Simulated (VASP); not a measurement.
MgO:

```
Mg O
1.0
     0.00000    2.13515    2.13515
     2.13515    0.00000    2.13515
     2.13515    2.13515    0.00000
Mg O
1 1
Direct
  0.00000 0.00000 0.00000
  0.51756 0.51756 0.48244
```

This cell differs from its parent crystal: all O atoms moved +0.075 Å, as atom 2 along Cartesian [0 0 1].

Base run:

```yaml
Program: VASP 6.6.1
Functional: LDA
Potentials_or_basis: VASP PAW LDA potentials, release 64 (Mg, O)
Cutoff: 520 eV
k_mesh: 10 × 10 × 10
Occupations: gaussian, width 0.05 eV
Spin: no spin polarisation
```

Its results: band gap on the k mesh 4.26 eV, direct; pressure -12.7 GPa; largest force 0.319 eV/Å.

Task: The run is repeated on the same cell with these changes: potentials or basis from VASP PAW LDA potentials, release 64 (Mg, O) to VASP PAW LDA potentials, release 64 (Mg_sv, O); cutoff from 520 eV to 600 eV; further incar settings from ALGO = Normal; EDIFF = 1e-06; NBANDS = 11 to ALGO = Normal; EDIFF = 1e-06; NBANDS = 15; valence electrons from 8 to 16. What comes out?

Result: Band gap on the k mesh 4.29 eV, direct; pressure -11.0 GPa; largest force 0.325 eV/Å.

Caveats: the cutoff is under 1.25 times the usual one of these potentials, so pressure, stress and relaxed cells hold a basis-set (Pulay) error (some runs).


Checking the settings:

There is a fault in the input of one of the VASP runs behind these results (MgO, LDA, 10×10×10 mesh, Mg_sv). ENCUT = 600 eV leaves little margin over the default cutoff (ENMAX) of the Mg_sv potential. An incomplete basis shows most in the stress, where it acts as a false pressure (Pulay stress), and so also in a relaxed cell. The usual choice for stresses is about 1.3 times the largest ENMAX.

The run was repeated with this line in the INCAR, all else as before:

```
ENCUT = 650
```

|  | first run | second run |
| --- | --- | --- |
| pressure (GPa) | -10.96 | -11.31 |
| gap on the k mesh (eV) | 4.29 | 4.29 |
| largest force on an atom (eV/Å) | 0.325 | 0.324 |

With the change the pressure falls by 0.35 GPa. As far as this setting goes, the second run's values are the better ones. The other settings and the input cell are as before, and weren't tested.

Both runs used VASP 6.6.1, the later one in a build with local bug fixes that don't change this comparison. The second took 24 s on one core of an Intel Xeon Platinum 8375C, on a shared host.

The runs were started with `mpirun -np 1 vasp_std > vasp.out`.
